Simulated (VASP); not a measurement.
# ScInTeSe (P3m1) in VASP: single point with PBE

Aim: the single point of ScInTeSe with PBE.

Program: VASP 6.6.1. These are calculated values, not measurements. Logs are shortened: lines on timing, memory, paths and dates and some standing lists are left out, and cuts for length are marked.

## 1. Starting point

Symmetry: P3m1, No. 156, trigonal system. Conventional cell: a = 4.083 Å, b = 4.083 Å, c = 8.072 Å, α = 90.00°, β = 90.00°, γ = 120.00°. Around Sc (site symmetry 3m) lie 3 Se at 2.73 Å and 3 Te at 2.97 Å. In (site symmetry 3m) is surrounded by 3 Te at 3.32 Å and 3 Se at 3.48 Å. Around Te (site symmetry 3m) lie 3 Sc at 2.97 Å and 3 In at 3.32 Å. Around Se (site symmetry 3m) lie 3 Sc at 2.73 Å.

The cell was built by a generator and needn't be a form met in nature.

## 2. Single point, PBE

The input, INCAR:

```
SYSTEM = ScInTeSe
ALGO = Fast
EDIFF = 1E-5
ENCUT = 520
GGA = PE
ISIF = 2
ISMEAR = 0
LASPH = .True.
LCHARG = .False.
LREAL = Auto
LWAVE = .False.
NBANDS = 46
NELM = 80
PREC = Normal
SIGMA = 0.15
```

The input, KPOINTS:

```
k-points
0
Gamma
  6 6 3
  0 0 0
```

The input, POSCAR:

```
ScInTeSe
1.0
    4.0825720000      0.0000000000      0.0000000000
   -4.0825720000      7.0712220000      0.0000000000
    0.0000000000      0.0000000000      8.0719800000
Sc In Te Se
2 2 2 2
Direct
    0.0000000000      0.0000000000      0.9917830000
    0.0000000000      0.5000000000      0.9917830000
    0.0000000000      0.0000000000      0.5051700000
    0.0000000000      0.5000000000      0.5051700000
    0.3333330000      0.3333335000      0.2161960000
    0.3333330000      0.8333335000      0.2161960000
    0.6666670000      0.1666665000      0.8220540000
    0.6666670000      0.6666665000      0.8220540000
```

Potentials or basis: VASP PAW PBE potentials, release 64 (Sc_sv, In_d, Te, Se).

Command:

```console
$ cat potpaw_PBE.64/Sc_sv/POTCAR potpaw_PBE.64/In_d/POTCAR potpaw_PBE.64/Te/POTCAR potpaw_PBE.64/Se/POTCAR > POTCAR
$ mpirun -np 1 vasp_std > vasp.out
```

OUTCAR:

```text
SYSTEM = ScInTeSe
   EDIFF = 1E-5
   ENCUT = 520
   GGA = PE
   ISIF = 2
   ISMEAR = 0
   LASPH = .True.
   LREAL = Auto
   NELM = 80
   PREC = Normal

 ion  position               nearest neighbor table
   1  0.000  0.000  0.992-   7 2.73   8 2.73   7 2.73   6 2.97   5 2.97   6 2.97
   2  0.000  0.500  0.992-   8 2.73   7 2.73   8 2.73   5 2.97   6 2.97   5 2.97
   3  0.000  0.000  0.505-   6 3.32   5 3.32   6 3.32
   4  0.000  0.500  0.505-   5 3.32   6 3.32   5 3.32
   5  0.333  0.333  0.216-   2 2.97   1 2.97   2 2.97   4 3.32   3 3.32   4 3.32
   6  0.333  0.833  0.216-   1 2.97   2 2.97   1 2.97   3 3.32   4 3.32   3 3.32
   7  0.667  0.167  0.822-   1 2.73   2 2.73   1 2.73
   8  0.667  0.667  0.822-   2 2.73   1 2.73   2 2.73

  LATTYP: Found a simple orthorhombic cell.
 ALAT       =     4.0825720000
 B/A-ratio  =     1.7320507758
 C/A-ratio  =     1.9771800718

  Lattice vectors:

 A1 = (   4.0825720000,   0.0000000000,   0.0000000000)
 A2 = (   0.0000000000,   7.0712220000,   0.0000000000)
 A3 = (   0.0000000000,   0.0000000000,   8.0719800000)

Analysis of symmetry for initial positions (statically):
=====================================================================
 Subroutine PRICEL returns following result:

  LATTYP: Found a hexagonal cell.
 ALAT       =     4.0825720000
 C/A-ratio  =     1.9771800718

  Lattice vectors:

 A1 = (   4.0825720000,   0.0000000000,   0.0000000000)
 A2 = (  -2.0412860000,   3.5356110000,   0.0000000000)
 A3 = (   0.0000000000,   0.0000000000,   8.0719800000)

   2 primitive cells build up your supercell.

 Routine SETGRP: Setting up the symmetry group for a
 simple orthorhombic supercell.

 Subroutine GETGRP returns: Found  2 space group operations
 (whereof  2 operations were pure point group operations)
 out of a pool of  8 trial point group operations.

The static configuration has the point symmetry C_1h.

Analysis of symmetry for dynamics (positions and initial velocities):
=====================================================================
 Subroutine PRICEL returns following result:

  LATTYP: Found a hexagonal cell.
 ALAT       =     4.0825720000
 C/A-ratio  =     1.9771800718

  Lattice vectors:

 A1 = (   4.0825720000,   0.0000000000,   0.0000000000)
 A2 = (  -2.0412860000,   3.5356110000,   0.0000000000)
 A3 = (   0.0000000000,   0.0000000000,   8.0719800000)

   2 primitive cells build up your supercell.

 Routine SETGRP: Setting up the symmetry group for a
 simple orthorhombic supercell.

 Subroutine GETGRP returns: Found  2 space group operations
 (whereof  2 operations were pure point group operations)
 out of a pool of  8 trial point group operations.

The dynamic configuration has the point symmetry C_1h.

 Subroutine INISYM returns: Found  2 space group operations
 (whereof  2 operations are pure point group operations),
 and found     2 'primitive' translations

----------------------------------------------------------------------------------------

                                     Primitive cell

  volume of cell :     116.5141

  direct lattice vectors                    reciprocal lattice vectors
     4.082572000  0.000000000  0.000000000     0.244943629  0.141418273  0.000000000
    -2.041286000  3.535611000  0.000000000     0.000000000  0.282836545  0.000000000
     0.000000000  0.000000000  8.071980000     0.000000000  0.000000000  0.123885342

  length of vectors
     4.082572000  4.082571944  8.071980000     0.282836541  0.282836545  0.123885342

  position of ions in fractional coordinates (direct lattice)
     0.000000000  0.000000000  0.991783000
     0.000000000  0.000000000  0.505170000
     0.333333000  0.666667000  0.216196000
     0.666667000  0.333333000  0.822054000

  ion indices of the primitive-cell ions
   primitive index   ion index
                 1           1
                 2           3
                 3           6
                 4           7

----------------------------------------------------------------------------------------

 KPOINTS: k-points

Automatic generation of k-mesh.
 Grid dimensions read from file:
 generate k-points for:    6    6    3

 Generating k-lattice:

  Cartesian coordinates                     Fractional coordinates (reciprocal lattice)
     0.040823938  0.023569712  0.000000000     0.166666667  0.000000000  0.000000000
     0.000000000  0.023569712  0.000000000     0.000000000  0.166666667  0.000000000
     0.000000000  0.000000000  0.041295114     0.000000000  0.000000000  0.333333333

  Length of vectors
     0.047139424  0.023569712  0.041295114

  Shift w.r.t. Gamma in fractional coordinates (k-lattice)
     0.000000000  0.000000000  0.000000000

 Subroutine IBZKPT returns following result:
 ===========================================

 Found     40 irreducible k-points:

 Following reciprocal coordinates:
            Coordinates               Weight
  0.000000  0.000000  0.000000      1.000000
  0.166667 -0.000000  0.000000      4.000000
  0.333333 -0.000000  0.000000      4.000000
  0.500000 -0.000000  0.000000      1.000000
  0.000000  0.166667  0.000000      2.000000
  0.166667  0.166667  0.000000      4.000000
[... 16 lines left out ...]
  0.000000  0.166667  0.333333      2.000000
  0.000000  0.166667 -0.333333      2.000000
 [... further k-points ...]
   k-points           NKPTS =     40   k-points in BZ     NKDIM =     40   number of bands    NBANDS=     46
   number of dos      NEDOS =    301   number of ions     NIONS =      8
   total plane-waves  NPLWV =  55296
   dimension x,y,z NGX =    24 NGY =   48 NGZ =   48
   dimension x,y,z NGXF=    48 NGYF=   96 NGZF=   96
   ions per type =               2   2   2   2
   NGX,Y,Z   is equivalent  to a cutoff of   9.77,  9.77,  9.89 a.u.
   NGXF,Y,Z  is equivalent  to a cutoff of  19.55, 19.55, 19.77 a.u.
 SYSTEM =  ScInTeSe
   PREC   = normal    normal or accurate (medium, high low for compatibility)
   ISTART =      0    job   : 0-new  1-cont  2-samecut
   ICHARG =      2    charge: 1-file 2-atom 10-const
   ISPIN  =      1    spin polarized calculation?
   LNONCOLLINEAR =      F non collinear calculations
   LSORBIT =      F    spin-orbit coupling
   LASPH  =      T    aspherical Exc in radial PAW
   ENCUT  =  520.0 eV  38.22 Ry    6.18 a.u.   7.59 15.18 15.01*2*pi/ulx,y,z
   NELM   =     80;   NELMIN=  2; NELMDL= -5     # of ELM steps
   EDIFF  = 0.1E-04   stopping-criterion for ELM
   LREAL  =      T    real-space projection
   EDIFFG = 0.1E-03   stopping-criterion for IOM
   NSW    =      0    number of steps for IOM
   IBRION =     -1    ionic relax: 0-MD 1-quasi-New 2-CG
   NFREE  =      0    steps in history (QN), initial steepest desc. (CG)
   ISIF   =      2    stress and relaxation
   ISYM   =      2    0-nonsym 1-usesym 2-fastsym
   POTIM  = 0.5000    time-step for ionic-motion
   TEBEG  =    0.0;   TEEND  =   0.0 temperature during run
   PSTRESS=    0.0 pullay stress
   NELECT =      72.0000    total number of electrons
   NUPDOWN=      -1.0000    fix difference up-down
   EMIN   =  10.00;   EMAX   =-10.00  energy-range for DOS
   EFERMI =   0.00;   METHOD = LEGACY
   ISMEAR =     0;   SIGMA  =   0.15  broadening in eV -4-tet -1-fermi 0-gaus
   EFERMI_NEDOS =   21; number of points for ismear=-14 and -15
   IALGO  =     68    algorithm
   IMIX   =      4    mixing-type and parameters
     AMIX     =   0.40;   BMIX     =  1.00
     AMIX_MAG =   1.60;   BMIX_MAG =  1.00
  volume/ion in A,a.u.               =      29.13       196.57
  Fermi-wavevector in a.u.,A,eV,Ry     =   1.106750  2.091454 16.665716  1.224896
  Thomas-Fermi vector in A             =   2.243255
   LORBIT       =      0    0 simple, 1 ext, 2 COOP (PROOUT), +10 PAW based schemes
   GGA     = PE    functional components
   LHFCALC =     F    Hartree Fock is set to
   AEXX    =    0.0000 exact exchange contribution
   IVDW    =     0    specifies the selected vdW correction
   LEPSILON=     F    determine dielectric tensor
   LRPA    =     F    only Hartree local field effects (RPA)
 non-spin polarized calculation
 RMM-DIIS sequential band-by-band and
 Gauss-broadening in eV      SIGMA  =   0.15
  energy-cutoff  :      520.00
  volume of cell :      233.03
 maximum number of plane-waves:      6318
   NGX = 15   NGY = 31   NGZ = 31

 number of electron      71.9999971 magnetization

 Free energy of the ion-electron system (eV)
  ---------------------------------------------------
  ext. energy  EPLUGINS =         0.00000000
  ---------------------------------------------------
  free energy    TOTEN  =       -38.84295443 eV

  energy without entropy =      -38.83611593  energy(sigma->0) =      -38.83953518

 E-fermi :   4.7919     XC(G=0):  -9.2070

 val. band max:        4.7210774480   @ k =   0.0000   0.1667   0.3333
 cond. band min:       4.8580502280   @ k =   0.0000   0.1667  -0.3333
 fundamental gap:      0.1369727800
 Fermi energy:         4.7918713507

 k-point     1 :       0.0000    0.0000    0.0000
  band No.  band energies     occupation
      1     -45.5413      2.00000
      2     -45.5390      2.00000
      3     -24.1731      2.00000
      4     -24.1582      2.00000
      5     -24.1496      2.00000
      6     -24.1409      2.00000
[... 38 lines left out ...]
     45       7.7715      0.00000
     46       8.0667      0.00000

 k-point     2 :       0.1667   -0.0000    0.0000
  band No.  band energies     occupation
      1     -45.5407      2.00000
      2     -45.5390      2.00000
      3     -24.1679      2.00000
      4     -24.1562      2.00000
      5     -24.1498      2.00000
      6     -24.1460      2.00000
[... 38 lines left out ...]
     45       7.0664      0.00000
     46       7.7951      0.00000

 k-point     3 :       0.3333   -0.0000    0.0000
  band No.  band energies     occupation
      1     -45.5396      2.00000
      2     -45.5390      2.00000
      3     -24.1671      2.00000
      4     -24.1624      2.00000
      5     -24.1516      2.00000
      6     -24.1498      2.00000
[... 38 lines left out ...]
     45       7.0640      0.00000
     46       7.4889      0.00000

 k-point     4 :       0.5000   -0.0000    0.0000
  band No.  band energies     occupation
      1     -45.5390      2.00000
      2     -45.5390      2.00000
      3     -24.1720      2.00000
      4     -24.1720      2.00000
      5     -24.1496      2.00000
      6     -24.1496      2.00000
[... 920 lines left out ...]
     45       7.2739      0.00000
     46       7.4683      0.00000

 k-point    23 :       0.0000    0.1667    0.3333
  band No.  band energies     occupation
      1     -45.5411      2.00000
      2     -45.5392      2.00000
      3     -24.1705      2.00000
      4     -24.1577      2.00000
      5     -24.1502      2.00000
      6     -24.1404      2.00000
[... 38 lines left out ...]
     45       7.3782      0.00000
     46       7.4955      0.00000

 k-point    24 :       0.0000    0.1667   -0.3333
  band No.  band energies     occupation
      1     -45.5411      2.00000
      2     -45.5392      2.00000
      3     -24.1705      2.00000
      4     -24.1577      2.00000
      5     -24.1502      2.00000
      6     -24.1404      2.00000
[... 38 lines left out ...]
     45       7.2658      0.00000
     46       7.5576      0.00000

 [... further k-points ...]

------------------------ aborting loop because EDIFF is reached ----------------------------------------

  FORCE on cell =-STRESS in cart. coord.  units (eV):
  Direction    XX          YY          ZZ          XY          YZ          ZX
  --------------------------------------------------------------------------------------
  -------------------------------------------------------------------------------------
  Total        0.1968991      0.1195675      0.1730849      0.0000000     -0.0215011      0.0000000
  in kB        1.3537730      0.8220824      1.1900394      0.0000000     -0.1478300      0.0000000
  external PRESSURE =       1.1219649 kB  Pullay stress =       0.0000000 kB

 VOLUME and BASIS-vectors are now :
 -----------------------------------------------------------------------------
  energy-cutoff  :      520.00
  volume of cell :      233.03
      direct lattice vectors                 reciprocal lattice vectors
     4.082572000  0.000000000  0.000000000     0.244943629  0.141418273  0.000000000
    -4.082572000  7.071222000  0.000000000     0.000000000  0.141418273  0.000000000
     0.000000000  0.000000000  8.071980000     0.000000000  0.000000000  0.123885342

 POSITION                                       TOTAL-FORCE (eV/Angst)
 -----------------------------------------------------------------------------------
      0.00000      0.00000      8.00565         0.000000     -0.005105     -0.012807
     -2.04129      3.53561      8.00565         0.000000     -0.005105     -0.012807
      0.00000      0.00000      4.07772         0.000000     -0.000223      0.023529
     -2.04129      3.53561      4.07772         0.000000     -0.000223      0.023529
     -0.00000      2.35708      1.74513        -0.000000      0.002608      0.001764
     -2.04129      5.89269      1.74513        -0.000000      0.002608      0.001764
      2.04129      1.17854      6.63560        -0.000000      0.002719     -0.012486
      0.00000      4.71415      6.63560        -0.000000      0.002719     -0.012486
 -----------------------------------------------------------------------------------
    total drift:                               -0.000310     -0.000733      0.047236

  FREE ENERGIE OF THE ION-ELECTRON SYSTEM (eV)
  ---------------------------------------------------
  free  energy   TOTEN  =       -38.8429544283 eV

  energy  without entropy=      -38.8361159269  energy(sigma->0) =      -38.83953518
```

Wall time 7.4 min (1 thread of Intel Xeon Platinum 8488C (Sapphire Rapids), shared host); peak memory 0.4 GiB.

Results:

- Free energy: -38.8430 eV
- Pressure: 0.1 GPa
- Largest force: 0.024 eV/Å
- Band gap on the k mesh: 0.14 eV

Forces on the atoms (eV/Å):
```
Sc   0.000 -0.005 -0.013
Sc   0.000 -0.005 -0.013
In   0.000  0.000  0.024
In   0.000  0.000  0.024
Te   0.000  0.003  0.002
Te   0.000  0.003  0.002
Se   0.000  0.003 -0.012
Se   0.000  0.003 -0.012
```

Levels at points of the mesh, in eV from the valence-band top:
| k point | band 32 | band 33 | band 34 | band 35 | band 36 | band 37 | band 38 | band 39 | band 40 | band 41 |
| --- | --- | --- | --- | --- | --- | --- | --- | --- | --- | --- |
| (0.00, 0.00, 0.00) | -1.86 | -1.61 | -1.26 | -0.35 | -0.35 | 0.78 | 1.17 | 1.17 | 1.45 | 1.52 |
| (0.50, 0.00, 0.00) | -2.36 | -1.61 | -1.61 | -1.26 | -1.26 | 0.78 | 0.78 | 1.45 | 1.45 | 1.90 |
| (0.00, 0.50, 0.00) | -1.57 | -1.13 | -1.13 | -1.01 | -1.01 | 0.75 | 0.75 | 1.66 | 1.66 | 1.70 |
| (0.50, 0.50, 0.00) | -2.52 | -2.16 | -2.16 | -1.40 | -1.40 | 0.81 | 0.81 | 1.60 | 1.61 | 1.72 |

Caveat: spin-orbit coupling is left out, which moves the levels of the heavy elements; an odd mesh through Γ misses points on the zone boundary, where band edges often lie.

Checking the settings:

The output of the VASP run above holds a warning:

```
You have a (more or less) 'small supercell' and for smaller cells
it is recommended to use the reciprocal-space projection scheme!
The real-space optimization is not efficient for small cells and it
is also less accurate ...
Therefore, set LREAL=.FALSE. in the INCAR file.
```

LREAL = Auto evaluates the projectors on a real-space grid. That approximation is meant to save time in large cells, and LREAL = .FALSE. avoids its error.

So the calculation was run again with this line in the INCAR, and nothing else changed:

```
LREAL = .FALSE.
```

The warning no longer appears.

|  | first run | second run |
| --- | --- | --- |
| energy per atom, σ → 0 (eV) | -4.8549 | -4.8546 |
| pressure (GPa) | 0.11 | -0.30 |
| gap on the k mesh (eV) | 0.14 | 0.15 |
| largest force on an atom (eV/Å) | 0.024 | 0.034 |

With the change the pressure falls by 0.41 GPa. As far as this setting goes, the second run's values are the better ones. The other settings and the input cell are as before, and weren't tested.

Both runs used VASP 6.6.1, the later one in a build with local bug fixes that don't change this comparison. The second took 6.5 min on one core of an Intel Xeon 6975P-C, on a shared host.
